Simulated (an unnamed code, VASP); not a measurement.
# AgIr2 (Ir-Ag-Ir stack, (111) layers) in two plane-wave programs

Aim: how closely do two programs agree when they are given the same cell, functional and k mesh? Of the first pair: The structure shown is the start of the unnamed-code relaxation below; VASP solves that cell, so the two are compared at the walk's first step.

Main program and level: unnamed code; plane waves, with VASP 6.6.1 beside it; PBEsol.

### Step 1. The starting structure

The cell holds 3 atoms: 2 Ir and 1 Ag. Its edges and angles: a = 2.892 Å, b = 2.892 Å, c = 33.245 Å, α = 90.0°, β = 90.0°, γ = 120.0°. It derives from AgIr2. Vacuum lies along c. The height across the vacuum is the one that the program set for its solve, not the one typed.

Structure file:

```cif
data_structure
_symmetry_space_group_name_H-M 'P 1'
_symmetry_Int_Tables_number 1
_cell_length_a 2.8921
_cell_length_b 2.8921
_cell_length_c 33.2455
_cell_angle_alpha 90.000
_cell_angle_beta 90.000
_cell_angle_gamma 120.000
_cell_volume 240.81
loop_
_atom_site_label
_atom_site_type_symbol
_atom_site_fract_x
_atom_site_fract_y
_atom_site_fract_z
_atom_site_occupancy
Ir1 Ir 0.00000 0.00000 0.16544 1
Ir2 Ir 0.66667 0.33333 0.30749 1
Ag3 Ag 0.33333 0.66667 0.23646 1
```

### Step 2. The unnamed code: relaxation, PBEsol

The unnamed code runs on its PAW soft_1 files.

The two programs are compared at the cell with which this relaxation starts, whose forces are those of its first step.

The input, input.yaml:

```yaml
crystal:
  lattice:
    - [2.89207, 0.0, 0.0]
    - [-1.44603, 2.5046, 0.0]
    - [0.0, 0.0, 15.72273]
  atoms:
    - { symbol: Ir, position: [0.0, 0.0, 0.34981213] }
    - { symbol: Ag, position: [0.33333333, 0.66666667, 0.5] }
    - { symbol: Ir, position: [0.66666667, 0.33333333, 0.65018787] }
  periodic: [true, true, false]
kpoints:
  mp_grid: { grid: [12, 12, 1] }
hamiltonian:
  xc: pbesol
  pseudopotentials: { kind: paw, paw: { folder: soft_1 }, xc_functional: pbe }
scf:
  occupations: { method: gaussian, width: 0.1 }
output:
  forces: true
  stress: true
  eigenvalues: true
relax:
  adjacent_minimum: "off"
  f_tol: 0.005
  max_steps: 80
  cell: { stress_2d_tol: 0.02 }
```

Started as:

```
$ dft run input.yaml --threads 4 --pin off --max-ram 12288MiB --backend cpu --events-out ev --progress --plain --runs-dir out
```

Some long numbers in the logs are rounded to 6 decimals here.

Output:

```text
Warning: crystal.periodic: the lattice vector that does not repeat stood 0.000° off the slab's normal, 15.723 Å along it as the deck builds it. The run solves the slab on a vector along the normal, 33.245 Å long, with every atom where it was (on the deck's vector they left 11.00 Å outside them, and the widest stretch free of ions among them is 2.36 Å). A fractional position that the run reports is one of the run's ce [...]
crystal.periodic: the lattice vector that does not repeat stood 0.000° off the slab's normal, 15.723 Å along it as the deck builds it. The run solves the slab on a vector along the normal, 33.245 Å long, with every atom where it was (on the deck's vector they left 11.00 Å outside them, and the widest stretch free of ions among them is 2.36 Å). A fractional position that the run reports is one of the run's cell, which [...]
Engine: dft, aarch64-unknown-linux-gnu
Pseudopotentials: kind: paw
Pseudopotential: Ir, paw, valence charge 17, recommended cutoff 420 eV (normal), soft_1/Ir.paw
Pseudopotential: Ag, paw, valence charge 19, recommended cutoff 420 eV (normal), soft_1/Ag.paw
Functional definition: PBEsol
  exchange = pbesol_x
  correlation = pbesol_c
Crystal: 3 atoms, lattice volume = 240.813 Å³
Basis set: ecut = 420 eV, 4707 PW (Γ), exchange–correlation on 40×40×450 points (8 copies of the dense FFT grid, shifted against one another)
Bands: 32, of which v1, the nominal top of the filled ones, is band 27 counted from 1 (26 counted from 0)
Symmetry: 12 space group operations
Space group: P-3m1 (ITA 164), of the structure as read, at distance tolerance 6.2e-5 Å
k-points: 19 of 144
Non-local potential: Ir, projectors of the file, l = 0: 3, l = 1: 2, l = 2: 2, l = 3: 1
Non-local potential: Ag, projectors of the file, l = 0: 3, l = 1: 2, l = 2: 2, l = 3: 1
PAW form: soft (Blöchl's): semilocal exchange-correlation on the pseudo side does not see the compensation charge
PAW frozen core: Ir, regenerated for the run's functional, and the local potential with it (the file was generated under x = pbe(κ = 0.804, μ = 0.219515), c = pbe(β = 0.066725))
PAW frozen core: Ag, regenerated for the run's functional, and the local potential with it (the file was generated under x = pbe(κ = 0.804, μ = 0.219515), c = pbe(β = 0.066725))
PAW one-centre angular grid: Ir, 590 points (default); XC on 64 Gauss nodes
PAW one-centre angular grid: Ag, 590 points (default); XC on 64 Gauss nodes
Initial density: superposition of atomic densities (neutral atoms: chi_scale 0, normalization atom)
Initial wavefunctions: pseudopotential atomic-orbital guess
Functional: x = pbesol(κ = 0.804, μ = 0.123457), c = pbesol(β = 0.046)
SCF iter   1: F=—  HF=-31120.341588 eV  |F-HF|=—  |Δ(HF+E_count)|=         —  Δρ=5.64e-2  dr2=1.55e1  ethr=3.10e-3  ⟨swp⟩=15.4  Hψ=4599  notcnv=0
[...]
SCF 7 converged in 9 iterations: F = -31120.471534 eV  dr2 = 1.31e-12
relax step   7: F+E_penalty+E_count = -31120.47153391 eV  Δ(F+E_penalty+E_count) = +4.082e-3 eV  max|allowed force component| = 3.709e-4 eV/Å  Δτ_max = 0.0000 Å  P = +0.023 N/m  Ω = 198.679 Å³  fix = [c, alpha, beta]  reactions: c +0.000 N/m  stress off target by 2.30e-2 N/m on what of the cell is left free  SCF on the basis re-selected at this cell (its energy is not comparable with the rows above)  (9 SCF iters)
[...]
relax step   8: F+E_penalty+E_count = -31120.47153192 eV  Δ(F+E_penalty+E_count) = +1.990e-6 eV  max|allowed force component| = 7.947e-5 eV/Å  Δτ_max = 0.0000 Å  P = -0.002 N/m  Ω = 198.694 Å³  energy of the carried Pulay correction = -2.302e-6 eV  fix = [c, alpha, beta]  reactions: c -0.000 N/m  (5 SCF iters, dr2 threshold 6.09e-10 eV, accepted)
[...]
relax step   9: F+E_penalty+E_count = -31120.47153298 eV  Δ(F+E_penalty+E_count) = -1.053e-6 eV  max|allowed force component| = 8.066e-5 eV/Å  Δτ_max = 0.0000 Å  P = -0.002 N/m  Ω = 198.694 Å³  fix = [c, alpha, beta]  reactions: c -0.000 N/m  stress off target by 1.57e-3 N/m on what of the cell is left free  SCF on the basis re-selected at this cell (its energy is not comparable with the rows above)  (10 SCF iters)
basis re-selected at this cell: Δ(F+E_penalty+E_count) = -1.053e-6 eV, ΔP = -0.000 N/m vs the last step (what re-selecting the basis moved, of the pressure what is left beyond the Pulay correction that the steps carried, after the strain that the cell walked since its last selection, with what the two solves' SCF thresholds leave and, on support functions, any second-order correction that the steps lacked; it is no m [...]
SCF converged after 10 iterations
Free energy (F): -31120.471533 eV
Harris-Foulkes:  -31120.471533 eV  (|F-HF|=6.18e-11)
Internal energy: -31120.448204 eV  (E = F + TS)
E sigma→0 (E₀):  -31120.459868 eV
Entropy (-TS):   -0.023329 eV (-7.776 meV/atom)
Fermi energy:    -6.106360 eV
--- Per-component energies (eV) ---
  E_band       = -1891.452542
  E_kinetic    = 1545.616410
  E_local      = -259386.143219  (includes V_loc(G=0)·N_el)
  E_nonlocal   = 422.890240
  E_hartree    = 128651.456845
  E_xc         = -613.864772
  E_vxc        = -710.630309  (∫ρ·V_xc dr)
  E_paw        = -22148.112765  (= ΣΔE_a)
  E_vpaw       = -1066.100277  (= ΣTr[D̂ρ^β])
  E_aug_tail   = 0.001101  (compensation charges beyond the density's cutoff)
  E_ewald      = 120406.854520
  E_core_change = 0.853436  (= ΣΔE_core)
  E_smearing   = -0.023329  (= −TS)
  E_closure    = -0.000000  (closes the sum)
  Σ components = -31120.471533   (vs F -31120.471533, Δ=0.00e0)
--- Forces (eV/Å), atoms counted from 1 ---
  atom   1  Ir    -0.00000000     0.00000000     0.00008066
  atom   2  Ag     0.00000000     0.00000000     0.00000000
  atom   3  Ir     0.00000000     0.00000000    -0.00008066
  max |Σ_I F_I| component: 4.63e-18 eV/Å
--- 2D stress c σ (N/m, compression-positive) ---
       -0.001568      -0.000000       0.000000
       -0.000000      -0.001568      -0.000000
        0.000000      -0.000000      -0.000000
  P = ½ c Tr σ = -0.0016 N/m
--- Band table (eV; the first three rows and the last of 19) ---
  k-point 0: bands = [... 23 lower, -8.5659, -8.5659, -7.0183, -5.8701, -5.4186, -5.4186, -5.3260, -5.3260, ... 1 higher]
  k-point 1: bands = [... 23 lower, -8.5302, -8.3812, -7.2762, -6.7708, -5.4852, -5.3909, -5.2539, -4.3202, ... 1 higher]
  k-point 2: bands = [... 23 lower, -7.8058, -7.7592, -7.7240, -7.6979, -5.6693, -5.5577, -4.8907, -2.9821, ... 1 higher]
  k-point 18: bands = [... 23 lower, -8.4865, -7.7179, -6.3171, -6.3171, 0.0770, 0.0770, 1.2207, 2.0455, ... 1 higher]
--- Relaxed structure (7 steps of the walk, 7 accepted, 2 SCFs on fresh bases) ---
  F+E_penalty+E_count = -31120.47153298 eV   max|allowed force component| = 8.066e-5 eV/Å   (the final SCF, on the basis selected at the relaxed cell)
  cell:  # Å, volume = 198.6939 Å³
    - [2.627004, -2.62217627155664e-6, 0]
    - [-1.313500, 2.275054, 0]
    - [0, 0, 33.245453]
  atoms:
    - { symbol: Ir, position: [6.771027332611154e-19, -6.771003920232125e-19, 0.162679] }
    - { symbol: Ag, position: [0.333333, 0.666667, 0.236464] }
    - { symbol: Ir, position: [0.666667, 0.333333, 0.310249] }
```

It took 29 s on 4 threads of Arm Neoverse V1, shared host; peak memory 0.62 GiB.

In the SCF lines HF is the Harris–Foulkes energy and dr2 the Hartree energy of the density residual, in eV; the loop may stop once dr2 is under the threshold and the program's other checks hold. Hψ counts applications of the Hamiltonian.

### Step 3. VASP: single point, PBEsol, start cell, pair 1

The same cell, functional, mesh and smearing now go to VASP, with its own data sets.

Lines of VASP's logs that name or quote its potential files are left out.

The input, INCAR:

```
SYSTEM = AgIr2
PREC = Accurate
ENCUT = 400
EDIFF = 1E-06
NELM = 120
ISMEAR = 0
SIGMA = 0.1
LREAL = .FALSE.
ALGO = Normal
GGA = PS
NBANDS = 20
LASPH = .TRUE.
LORBIT = 11
LWAVE = .FALSE.
LCHARG = .FALSE.
ISIF = 2
LDIPOL = .TRUE.
IDIPOL = 3
DIPOL = 0.5 0.5 0.236
LVHAR = .TRUE.
GGA_COMPAT = .FALSE.
NELMDL = -8
KPAR = 2
```

The input, POSCAR:

```
AgIr2
1.0
    2.8920660000     -0.0000030000      0.0000000000
   -1.4460310000      2.5046040000      0.0000000000
    0.0000000000      0.0000000000     33.2454530000
Ir Ag
2 1
Direct
    0.0000000000      0.0000000000      0.1654362177
    0.6666667819      0.3333333333      0.3074925163
    0.3333335638      0.6666666667      0.2364643670
```

The input, KPOINTS:

```
Automatic mesh
0
Gamma
12 12 1
0 0 0
```

The projector-augmented-wave data sets are Ir and Ag (PBE family, release 64).

Started as:

```
$ mpirun -np 2 vasp_std
```

Output:

```text
[banner, memory and clock lines left out]
running    2 mpi-ranks, on    1 nodes
 distrk:  each k-point on    1 cores,    2 groups
 distr:  one band on    1 cores,    1 groups

 POSCAR found type information on POSCAR IrAg
 POSCAR found :  2 types and       3 ions
|                                                                             |
|               ----> ADVICE to this user running VASP <----                  |
|                                                                             |
|     You enforced a specific xc type in the INCAR file but a different       |
|     [... a line on the potential file left out ...]
|     I HOPE YOU KNOW WHAT YOU ARE DOING!                                     |
|                                                                             |

 LDA part: xc-table for (Slater+PW92), standard interpolation
 POSCAR, INCAR and KPOINTS ok, starting setup
 FFT: planning ... GRIDC
 FFT: planning ... GRID_SOFT
 FFT: planning ... GRID
 WAVECAR not read
 entering main loop
       N       E                     dE             d eps       ncg     rms          rms(c)
DAV:   1     0.188054454979E+03    0.18805E+03   -0.91245E+03   760   0.890E+02
DAV:   2    -0.909333157059E+01   -0.19715E+03   -0.18785E+03  1076   0.266E+02
DAV:   3    -0.200659539409E+02   -0.10973E+02   -0.10475E+02   900   0.627E+01
DAV:   4    -0.203462386070E+02   -0.28028E+00   -0.26651E+00   932   0.111E+01
DAV:   5    -0.203538337242E+02   -0.75951E-02   -0.75838E-02  1020   0.147E+00
DAV:   6    -0.203540613469E+02   -0.22762E-03   -0.22761E-03  1108   0.211E-01
DAV:   7    -0.203540641190E+02   -0.27721E-05   -0.27719E-05   988   0.203E-02
DAV:   8    -0.203540642845E+02   -0.16556E-06   -0.16560E-06   736   0.367E-03    0.120E+01
DAV:   9    -0.188849371503E+02    0.14691E+01   -0.49369E+00   876   0.209E+01    0.621E+00
DAV:  10    -0.188142198817E+02    0.70717E-01   -0.19456E-01   916   0.336E+00    0.292E+00
DAV:  11    -0.188001951035E+02    0.14025E-01   -0.38795E-02  1024   0.286E+00    0.671E-01
DAV:  12    -0.187968974615E+02    0.32976E-02   -0.17403E-02   896   0.203E+00    0.187E-01
DAV:  13    -0.187966667623E+02    0.23070E-03   -0.12158E-03   864   0.308E-01    0.579E-02
DAV:  14    -0.187966146139E+02    0.52148E-04   -0.91053E-05  1060   0.879E-02    0.206E-02
DAV:  15    -0.187965951342E+02    0.19480E-04   -0.19462E-05   852   0.331E-02    0.875E-03
DAV:  16    -0.187965918306E+02    0.33035E-05   -0.25651E-06   776   0.142E-02    0.416E-03
DAV:  17    -0.187965947297E+02   -0.28991E-05   -0.31523E-06   728   0.861E-03    0.269E-03
DAV:  18    -0.187966106306E+02   -0.15901E-04   -0.32469E-06   640   0.146E-02    0.334E-03
DAV:  19    -0.187966165922E+02   -0.59616E-05   -0.40172E-07   540   0.692E-03    0.974E-04
DAV:  20    -0.187966272854E+02   -0.10693E-04   -0.43147E-07   520   0.378E-03    0.743E-04
DAV:  21    -0.187966314243E+02   -0.41390E-05   -0.12068E-07   508   0.240E-03    0.336E-04
DAV:  22    -0.187966353362E+02   -0.39119E-05   -0.15833E-07   504   0.113E-03    0.150E-04
DAV:  23    -0.187966364222E+02   -0.10860E-05   -0.26514E-08   492   0.652E-04    0.935E-05
DAV:  24    -0.187966370775E+02   -0.65525E-06   -0.14750E-08   464   0.411E-04
   1 F= -.18796637E+02 E0= -.18772880E+02  d E =-.475134E-01
```

OUTCAR, selected parts (step 3):

```text
ion  position               nearest neighbor table
   1  0.000  0.000  0.165-   3 2.89   3 2.89   3 2.89
   2  0.667  0.333  0.307-   3 2.89   3 2.89   3 2.89
   3  0.333  0.667  0.236-   1 2.89   2 2.89   2 2.89   1 2.89   2 2.89   1 2.89

  LATTYP: Found a hexagonal cell.
 ALAT       =     2.8920660000
 C/A-ratio  =    11.4953991368

 Subroutine GETGRP returns: Found 12 space group operations
 (whereof  6 operations were pure point group operations)

The static configuration has the point symmetry C_3v.
 The point group associated with its full space group is D_3d.

 Found     19 irreducible k-points:

   k-points           NKPTS =     19   k-points in BZ     NKDIM =     19   number of bands    NBANDS=     20

   dimension x,y,z NGX =    20 NGY =   20 NGZ =  224
   dimension x,y,z NGXF=    40 NGYF=   40 NGZF=  448

   ENCUT  =  400.0 eV  29.40 Ry    5.42 a.u.   4.72  4.72 54.21*2*pi/ulx,y,z

   NELECT =      29.0000    total number of electrons

 k-points in reciprocal lattice and weights: Automatic mesh
   0.00000000  0.00000000  0.00000000       0.007
   0.08333333 -0.00000000  0.00000000       0.042
   0.16666667 -0.00000000  0.00000000       0.042
   0.25000000 -0.00000000  0.00000000       0.042
   0.33333333 -0.00000000  0.00000000       0.042
   0.41666667 -0.00000000  0.00000000       0.042
   0.50000000 -0.00000000  0.00000000       0.021
   0.08333333  0.08333333  0.00000000       0.042
   0.16666667  0.08333333  0.00000000       0.083
[...]
0.33333333  0.25000000  0.00000000       0.083
   0.33333333  0.33333333  0.00000000       0.014

 dipolmoment           0.000000      0.000000      0.000002 electrons x Angstroem

 average (electrostatic) potential at core
       1 -60.8233       2 -60.8233       3 -81.6013

 E-fermi :  -3.2266

 k-point     1 :       0.0000    0.0000    0.0000
  band No.  band energies     occupation
    ...
     10      -5.1790      2.00000
     11      -5.1790      2.00000
     12      -4.9851      2.00000
     13      -4.9851      2.00000
     14      -3.4567      1.99886
     15      -3.0140      0.00264
     16      -3.0140      0.00264
     17      -2.8383      0.00000
     18      -2.8383      0.00000
     19      -2.0608      0.00000
    ...

 k-point     2 :       0.0833   -0.0000    0.0000
  band No.  band energies     occupation
    ...
     11      -5.0102      2.00000
     12      -4.9681      2.00000
     13      -4.8416      2.00000
     14      -3.8622      2.00000
     15      -3.4992      1.99988
     16      -3.0488      0.01195
     17      -2.8733      0.00000
     18      -2.5592      0.00000
     19      -1.2503      0.00000
     20       2.6488      0.00000

 k-point     3 :       0.1667   -0.0000    0.0000
  band No.  band energies     occupation
    ...
     11      -4.7385      2.00000
     12      -4.5247      2.00000
     13      -4.4066      2.00000
     14      -4.2950      2.00000
     15      -4.1755      2.00000
     16      -3.1504      0.28154
     17      -2.9604      0.00017
     18      -1.9382      0.00000
     19      -0.0393      0.00000
     20       3.0759      0.00000

  Total      -13.4519958    -13.4519945     -2.8595892      0.0000032      0.0000000     -0.0000000
  in kB      -89.4989711    -89.4989621    -19.0254513      0.0000214      0.0000000     -0.0000000
  external PRESSURE =     -66.0077948 kB  Pullay stress =       0.0000000 kB

  energy-cutoff  :      400.00
  volume of cell :      240.81
      direct lattice vectors                 reciprocal lattice vectors
     2.892066000 -0.000003000  0.000000000     0.345773782  0.199632200  0.000000000
    -1.446031000  2.504604000  0.000000000     0.000000414  0.399264953  0.000000000
     0.000000000  0.000000000 33.245453000     0.000000000  0.000000000  0.030079301

 POSITION                                       TOTAL-FORCE (eV/Angst)
 -----------------------------------------------------------------------------------
      0.00000      0.00000      5.50000         0.000000      0.000000      0.594480
      1.44603      0.83487     10.22273         0.000000     -0.000000     -0.594480
      0.00000      1.66974      7.86136        -0.000000      0.000000     -0.000000
 -----------------------------------------------------------------------------------
    total drift:                               -0.000217      0.000000     -0.000060

  FREE ENERGIE OF THE ION-ELECTRON SYSTEM (eV)
  ---------------------------------------------------
  free  energy   TOTEN  =       -18.7966370775 eV

  energy  without entropy=      -18.7491236659  energy(sigma->0) =      -18.77288037

 vacuum level on the upper side and lower side of the slab         2.800         2.800

 total charge
# of ion       s       p       d       tot
------------------------------------------
    1        0.594   0.344   6.782   7.720
    2        0.594   0.344   6.782   7.720
    3        0.387   0.335   9.131   9.853
--------------------------------------------------
tot          1.575   1.024  22.695  25.294

[... 3 further parts left out ...]
```

The run ends at a pressure of -6.60 GPa, with forces up to 0.59 eV/Å.

### Step 4. Comparison

Known differences besides the potentials themselves: the unnamed code cuts the interaction across the vacuum, VASP repeats the sheet with a dipole correction (LDIPOL); the data sets hold 53 valence electrons in the unnamed code (on its PAW soft_1 files) and 29 in VASP; the cutoff is 420 eV in the unnamed code and 400 eV in VASP; the unnamed code makes its cores anew for this functional, VASP keeps those of its PBE data sets. Total energies have different zeros and are not compared.

Forces (eV/Å; atoms numbered as in POSCAR):

```
atom       unnamed x, y, z          VASP x, y, z
 Ir1   0.000, 0.000, 0.589   0.000, 0.000, 0.594
 Ir2  0.000, 0.000, -0.589  0.000, 0.000, -0.594
 Ag3   0.000, 0.000, 0.000   0.000, 0.000, 0.000
```

The forces differ by 2.4 meV/Å r.m.s., which is 0.8 % of the r.m.s. force of 0.280 eV/Å (both taken over all components). Where the cell holds vacuum, a pressure given here is an average over it and none of the material.

### Step 5. The unnamed code: relaxation, PBEsol

This run makes the geometry at which the two programs are then compared.

The structure compared here is the end of the unnamed-code relaxation.

This is the run of step 2 again, met here at its other cell.

(Continued in part 2 of 2.)

[Lines on the potential files, build, host, timing and source positions are cut from VASP's logs without a mark.]

[Logs are printed without paths, hosts, clocks, repeated set-up lines and the standing remarks that a program may print on its own settings, such as how far it seeks lower states.]

[Hosts, paths, dates, database ids (printed as entryN), source tags and the programs' standing remarks are cut or masked in the printed files.]
